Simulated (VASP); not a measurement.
**Si3Ge: relaxation of cell and atoms with PBE**

The system is Si3Ge.

```
CELL_PARAMETERS angstrom
2.72238 0.00000 0.00000
-1.36119 2.35765 0.00000
0.00000 0.00000 10.10720
ATOMIC_POSITIONS crystal
Si 0.33333 0.66667 0.75000
Si 0.33333 0.66667 0.25000
Si 0.66667 0.33333 0.00000
Ge 0.66667 0.33333 0.50000
```

* Program: VASP 6.6.1
* Task: relaxation of cell and atoms
* Functional: PBE
* Potentials or basis: VASP PAW PBE potentials, release 64 (Si, Ge_d)
* Cutoff: 500 eV
* k mesh: 6 × 6 × 2
* Occupations: gaussian, width 0.1 eV
* Spin: no spin polarisation
* Dipole correction: no
* Further INCAR settings: ALGO = Normal; EDIFF = 1e-07; IBRION = 2; EDIFFG = -0.04; NSW = 90; ISIF = 3

```
Relaxed volume                        : 16.63 Å³/atom
Relaxed cell                          : a = 2.651 Å, b = 2.651 Å, c = 10.925 Å, α = 90.00°, β = 90.00°, γ = 120.00°
Space group after relaxing (to 0.1 Å) : P-6m2 (No. 187)
Energy gained by relaxing             : 58.6 meV/atom
Ionic steps                           : 14
Pressure after relaxing               : -0.1 GPa
Largest force after relaxing          : 0.020 eV/Å
```

Forces in eV/Å, atoms in the order of the input:
```
Si   0.000  0.000  0.020
Si   0.000  0.000 -0.020
Si   0.000  0.000  0.000
Ge   0.000  0.000  0.000
```

Stress tensor (GPa, compression positive):
```
-0.03  0.00  0.00
 0.00 -0.03  0.00
 0.00  0.00 -0.28
```

Step by step:
```tsv
step	energy change (eV)	largest force (eV/Å)	pressure (GPa)	volume (Å³)
1	0.0000	0.4795	1.08	64.87
2	-0.1116	0.3858	0.03	65.87
3	-0.1548	0.1452	-0.67	68.52
4	-0.2120	0.2684	-1.06	67.26
5	-0.2137	0.2424	-1.05	67.52
6	-0.2140	0.2540	-1.06	67.43
7	-0.2244	0.1869	0.40	66.15
8	-0.2246	0.1764	0.62	65.96
9	-0.2317	0.0853	0.55	65.82
10	-0.2318	0.0670	0.53	65.79
11	-0.2338	0.0422	0.08	66.25
12	-0.2342	0.0248	-0.26	66.59
13	-0.2345	0.0182	-0.06	66.47
14	-0.2345	0.0199	-0.11	66.50
```

Final structure:
```cif
data_structure
_symmetry_space_group_name_H-M 'P 1'
_symmetry_Int_Tables_number 1
_cell_length_a 2.6512
_cell_length_b 2.6512
_cell_length_c 10.9248
_cell_angle_alpha 90.000
_cell_angle_beta 90.000
_cell_angle_gamma 120.000
_cell_volume 66.50
loop_
_atom_site_label
_atom_site_type_symbol
_atom_site_fract_x
_atom_site_fract_y
_atom_site_fract_z
_atom_site_occupancy
Si1 Si 0.33333 0.66667 0.76181 1
Si2 Si 0.33333 0.66667 0.23819 1
Si3 Si 0.66667 0.33333 0.00000 1
Ge1 Ge 0.66667 0.33333 0.50000 1
```

Levels at points of the mesh, in eV from the Fermi level:
| k point | band 10 | band 11 | band 12 | band 13 | band 14 | band 15 | band 16 | band 17 |
| --- | --- | --- | --- | --- | --- | --- | --- | --- |
| (0.00, 0.00, 0.00) | -6.65 | -2.23 | -2.10 | 4.47 | 7.18 | 10.70 | 10.70 | 11.39 |
| (0.50, 0.00, 0.00) | -5.53 | -5.35 | -3.52 | -3.31 | -0.61 | 0.85 | 3.28 | 3.32 |
| (0.00, 0.00, 0.50) | -5.29 | -4.98 | 1.06 | 1.82 | 10.01 | 10.69 | 10.73 | 10.73 |
| (0.50, 0.00, 0.50) | -4.89 | -4.53 | -4.03 | -4.00 | 0.68 | 1.17 | 1.79 | 2.42 |

Run time: 3.2 min on 1 thread of Intel(R) Xeon(R) Platinum 8375C CPU @ 2.90GHz (Ice Lake), with other jobs on the host, peak memory 0.18 GiB.

Caveat: the k points lie up to 0.46 Å⁻¹ apart in the final cell; the highest band isn't always empty, so the run may have too few bands.

Follow-up:

The output of the VASP run above holds a warning:

```
Your highest band is occupied at some k-points! Unless you are
performing a calculation for an insulator or semiconductor, without
unoccupied bands, you have included TOO FEW BANDS!! Please increase
the parameter NBANDS in file INCAR to ensure that the highest band
is unoccupied at all k-points. It is always recommended to include
a few unoccupied bands to accelerate the convergence of
molecular-dynamics runs (even for insulators or semiconductors),
since the presence of unoccupied bands improves wavefunction
prediction and helps to suppress 'band-crossings'.
```

With 17 bands the highest one wasn't always empty. A run without an empty band can't tell whether further states should be occupied, and if they should, its results are off.

The run was repeated with this line in the INCAR, and nothing else changed:

```
NBANDS = 24
```

The warning no longer appears.

|  | first run | second run |
| --- | --- | --- |
| relaxed volume per atom (Å³) | 16.63 | 16.64 |
| relaxed length of the first cell vector (Å) | 2.651 | 2.654 |
| relaxed length of the third cell vector (Å) | 10.925 | 10.908 |

Here the values hardly move, which could only be known by checking.

Both runs used VASP 6.6.1, the later one in a build with local bug fixes. The second took 116 s on one core of an Intel Xeon 6975P-C, on a shared host.

Launch command:

```sh
cat potpaw_PBE.64/Si/POTCAR potpaw_PBE.64/Ge_d/POTCAR > POTCAR
mpirun -np 1 vasp_std > vasp.out
```
